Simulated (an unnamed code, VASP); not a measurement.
**ZrSeS in two plane-wave programs**

Aim: how closely do two programs agree when they are given the same cell, functional and k mesh? The cell is taken from a series of runs on this material, whose earlier steps may have relaxed, scaled, displaced or heated it; both programs get it as it stands.

Calculated with the unnamed code; plane waves, with VASP 6.6.1 beside it; PBEsol.

**1. Starting point**

The cell holds 3 atoms: 1 Zr, 1 S and 1 Se. Cell: a = 3.796 Å, b = 3.796 Å, c = 30.000 Å, α = 90.0°, β = 90.0°, γ = 120.0°. Vacuum lies along c.

**2. The unnamed code: zone-centre phonons, PBEsol**

The unnamed code runs on its PAW soft_1 files.

Second derivatives magnify differences that forces hide, and they need a tight electronic threshold.

The input, input.yaml:

```yaml
crystal:
  lattice:
    - [3.7958941755, 0.0, 0.0]
    - [-1.8979470878, 3.2873407861, 0.0]
    - [0.0, 0.0, 30.0]
  atoms:
    - { symbol: Zr, position: [0.0, 0.0, 0.3350367543] }
    - { symbol: S, position: [0.3333333333, 0.6666666667, 0.3794306741] }
    - { symbol: Se, position: [0.6666666667, 0.3333333333, 0.2821992384] }
  periodic: [true, true, false]
kpoints:
  mp_grid: { grid: [12, 12, 1] }
hamiltonian:
  xc: pbesol
  pseudopotentials: { kind: paw, paw: { folder: soft_1 }, xc_functional: pbe }
scf:
  occupations: { method: fixed }
output:
  eigenvalues: true
phonons:
  method: dfpt
```

Launch:

```
> dft run input.yaml --threads 4 --pin off --max-ram 16384MiB --backend cpu --events-out ev --progress --plain --runs-dir out
```

Numbers of over 12 decimals in the logs are rounded to 6 here.

The log of the run:

```text
Engine: dft, aarch64-unknown-linux-gnu
Pseudopotentials: kind: paw
Pseudopotential: Zr, paw, valence charge 12, recommended cutoff 420 eV (normal), soft_1/Zr.paw
Pseudopotential: S, paw, valence charge 6, recommended cutoff 420 eV (normal), soft_1/S.paw
Pseudopotential: Se, paw, valence charge 16, recommended cutoff 420 eV (normal), soft_1/Se.paw
Functional definition: PBEsol
  exchange = pbesol_x
  correlation = pbesol_c
Crystal: 3 atoms, lattice volume = 374.352 Å³
Basis set: ecut = 420 eV, 7301 PW (Γ), exchange–correlation on 54×54×432 points (8 copies of the dense FFT grid, shifted against one another)
Bands: 21, of which v1, the nominal top of the filled ones, is band 17 counted from 1 (16 counted from 0)
Symmetry: 6 space group operations
k-points: 43 of 144 (irreducible under 2 space group operations, time reversal used)
Non-local potential: Zr, projectors of the file, l = 0: 3, l = 1: 2, l = 2: 2, l = 3: 1
Non-local potential: S, projectors of the file, l = 0: 2, l = 1: 2, l = 2: 1
Non-local potential: Se, projectors of the file, l = 0: 2, l = 1: 2, l = 2: 3, l = 3: 1
PAW form: soft (Blöchl's): semilocal exchange-correlation on the pseudo side does not see the compensation charge
PAW frozen core: Zr, regenerated for the run's functional, and the local potential with it (the file was generated under x = pbe(κ = 0.804, μ = 0.219515), c = pbe(β = 0.066725))
PAW frozen core: S, regenerated for the run's functional, and the local potential with it (the file was generated under x = pbe(κ = 0.804, μ = 0.219515), c = pbe(β = 0.066725))
PAW frozen core: Se, regenerated for the run's functional, and the local potential with it (the file was generated under x = pbe(κ = 0.804, μ = 0.219515), c = pbe(β = 0.066725))
PAW one-centre angular grid: Zr, 590 points (default); XC on 64 Gauss nodes
PAW one-centre angular grid: S, 110 points (default); XC on 64 Gauss nodes
PAW one-centre angular grid: Se, 590 points (default); XC on 64 Gauss nodes
Initial density: superposition of atomic densities (neutral atoms: chi_scale 0, normalization atom)
Initial wavefunctions: pseudopotential atomic-orbital guess
Functional: x = pbesol(κ = 0.804, μ = 0.123457), c = pbesol(β = 0.046)
SCF iter   1: F=—  HF=-10442.751786 eV  |F-HF|=—  |Δ(HF+E_count)|=         —  Δρ=1.95e-2  dr2=2.32e0  ethr=3.10e-3  ⟨swp⟩=6.9  Hψ=5073  notcnv=0  defer=83
preconditioner: auto → none  [insulator: Δε(μ)=1.679 eV  Ē_g=8.174 eV  n_scr=16 (ndim 8)  ℏωp=7.7 eV  f_vac=0.768  ε∞_Penn≈1.9]
SCF iter   2: F=—  HF=-10442.197547 eV  |F-HF|=—  |Δ(HF+E_count)|=   5.54e-1  Δρ=1.07e-2  dr2=8.08e-1  ethr=3.10e-3  ⟨swp⟩=5.0  Hψ=2726  notcnv=0  defer=69
SCF iter   3: F=—  HF=-10442.110729 eV  |F-HF|=—  |Δ(HF+E_count)|=   8.68e-2  Δρ=6.07e-3  dr2=3.97e-1  ethr=2.38e-3  ⟨swp⟩=4.4  Hψ=1836  notcnv=0  defer=86
SCF iter   4: F=—  HF=-10442.062414 eV  |F-HF|=—  |Δ(HF+E_count)|=   4.83e-2  Δρ=3.32e-3  dr2=1.25e-1  ethr=1.17e-3  ⟨swp⟩=2.9  Hψ=1503  notcnv=0  defer=86
SCF iter   5: F=—  HF=-10442.052461 eV  |F-HF|=—  |Δ(HF+E_count)|=   9.95e-3  Δρ=2.11e-3  dr2=4.86e-2  ethr=3.67e-4  ⟨swp⟩=4.0  Hψ=1510  notcnv=0  defer=86
SCF iter   6: F=—  HF=-10442.049278 eV  |F-HF|=—  |Δ(HF+E_count)|=   3.18e-3  Δρ=1.20e-3  dr2=1.46e-2  ethr=1.43e-4  ⟨swp⟩=2.0  Hψ=1235  notcnv=0  defer=86
SCF iter   7: F=—  HF=-10442.048147 eV  |F-HF|=—  |Δ(HF+E_count)|=   1.13e-3  Δρ=3.75e-4  dr2=1.14e-3  ethr=4.31e-5  ⟨swp⟩=3.1  Hψ=1299  notcnv=0  defer=86
SCF iter   8: F=—  HF=-10442.048122 eV  |F-HF|=—  |Δ(HF+E_count)|=   2.46e-5  Δρ=7.01e-5  dr2=3.29e-5  ethr=3.34e-6  ⟨swp⟩=2.8  Hψ=1633  notcnv=0  defer=86
SCF iter   9: F=—  HF=-10442.048124 eV  |F-HF|=—  |Δ(HF+E_count)|=   1.36e-6  Δρ=1.38e-5  dr2=1.27e-6  ethr=9.67e-8  ⟨swp⟩=3.1  Hψ=1735  notcnv=0  defer=85
SCF iter  10: F=—  HF=-10442.048200 eV  |F-HF|=—  |Δ(HF+E_count)|=   7.62e-5  Δρ=3.85e-6  dr2=4.28e-8  ethr=3.73e-9  ⟨swp⟩=3.3  Hψ=1950  notcnv=0  defer=83
SCF iter  11: F=—  HF=-10442.048200 eV  |F-HF|=—  |Δ(HF+E_count)|=  7.66e-10  Δρ=7.91e-7  dr2=4.22e-9  ethr=1.26e-10  ⟨swp⟩=3.2  Hψ=1866  notcnv=0  defer=83
SCF iter  12: F=—  HF=-10442.048200 eV  |F-HF|=—  |Δ(HF+E_count)|=   1.01e-9  Δρ=1.84e-7  dr2=1.73e-10  ethr=1.24e-11  ⟨swp⟩=3.8  Hψ=1878  notcnv=0  defer=81
SCF iter  13: F=-10442.048200 eV  HF=-10442.048200 eV  |F-HF|=6.18e-11  |Δ(HF+E_count)|=  2.55e-11  Δρ=8.37e-8  dr2=9.68e-11  ethr=1.00e-12  ⟨swp⟩=19.5  Hψ=8523  notcnv=0
SCF 1 converged in 13 iterations: F = -10442.048200 eV  dr2 = 9.68e-11
  greatest PAW one-centre occupation: 1.000 electrons in one spin orbital (limit 2), on the Se atom at site 2 (counted from 0), in its partial waves of l = 2
DFPT response loops at Γ: preconditioner auto → none (the input reference at scf.mixing.eps_inf says where Resta's filter doesn't serve); β = 0.50; Broyden in place of MSR1
SCF converged after 13 iterations
Free energy (F): -10442.048200 eV
Harris-Foulkes:  -10442.048200 eV  (|F-HF|=6.18e-11)
Internal energy: -10442.048200 eV  (E = F + TS)
E sigma→0 (E₀):  -10442.048200 eV
Fermi energy:    -6.016864 eV
--- Per-component energies (eV) ---
  E_band       = -1005.827612
  E_kinetic    = 530.373608
  E_local      = -54707.158472  (includes V_loc(G=0)·N_el)
  E_nonlocal   = -243.885734
  E_hartree    = 27031.635493
  E_xc         = -325.911086
  E_vxc        = -354.723829  (∫ρ·V_xc dr)
  E_paw        = -5587.852783  (= ΣΔE_a)
  E_vpaw       = -293.703259  (= ΣTr[D̂ρ^β])
  E_aug_tail   = -0.000400  (compensation charges beyond the density's cutoff)
  E_ewald      = 22859.515053
  E_core_change = 1.236122  (= ΣΔE_core)
  E_smearing   = -0.000000  (= −TS)
  E_closure    = -0.000000  (closes the sum)
  Σ components = -10442.048200   (vs F -10442.048200, Δ=0.00e0)
--- Band table (eV; the first three rows and the last of 43) ---
  k-point 0: bands = [... 13 lower, -8.9387, -6.9157, -6.0169, -6.0169, -4.7573, -4.7573, -3.7654, -1.1090]
  k-point 1: bands = [... 13 lower, -8.8996, -6.7988, -6.5012, -6.2465, -4.6634, -4.4910, -3.6324, -1.5475]
  k-point 2: bands = [... 13 lower, -8.8015, -7.4889, -6.6296, -6.5150, -4.6966, -4.0200, -3.3854, -1.9930]
  k-point 42: bands = [... 13 lower, -8.7658, -8.1620, -8.0038, -7.2038, -4.2097, -3.5880, -3.1848, -1.7411]
--- Phonons (Γ-DFPT): 6 representative perturbations + reference, on 43 of 144 k-points (Σ response iterations 30) ---
  k mesh reduced under 2 symmetry operations, with k and −k counted as one. Each operation leaves every solved perturbation unchanged. A smaller set is not used because it would not reduce the number of displacements times k-points to solve
  ASR residual: 1.856e-4 → 0.000e0 eV/Å²; symmetrization residual: 9.688e-6 eV/Å²
  ASR residual per site (eV/Å²): 3.28e-5 1.86e-4 8.85e-5
  Γ frequencies (cm⁻¹): 0.00 0.00 0.00 114.22 114.22 216.22 217.41 217.41 298.31
  non-analytic LO–TO correction: not included (Born effective charges unavailable; polar crystals: no LO–TO splitting at Γ)
```

The job ended after 90 s (4 threads of Arm Neoverse V1, shared host; peak memory 1.6 GiB).

The column dr2 measures how far the density is from self-consistency, as an energy; F and HF (Harris–Foulkes) agree once it is small.

[end of part 1 of 2]

[Lines on the potential files, build, host, timing and source positions are cut from VASP's logs without a mark.]

[Logs are printed without paths, hosts, clocks, repeated set-up lines and the standing remarks that a program may print on its own settings, such as how far it seeks lower states.]

[Hosts, paths, dates, database ids (printed as entryN), source tags and the programs' standing remarks are cut or masked in the printed files.]

[VASP runs that did not converge can be left out without a line of their own.]
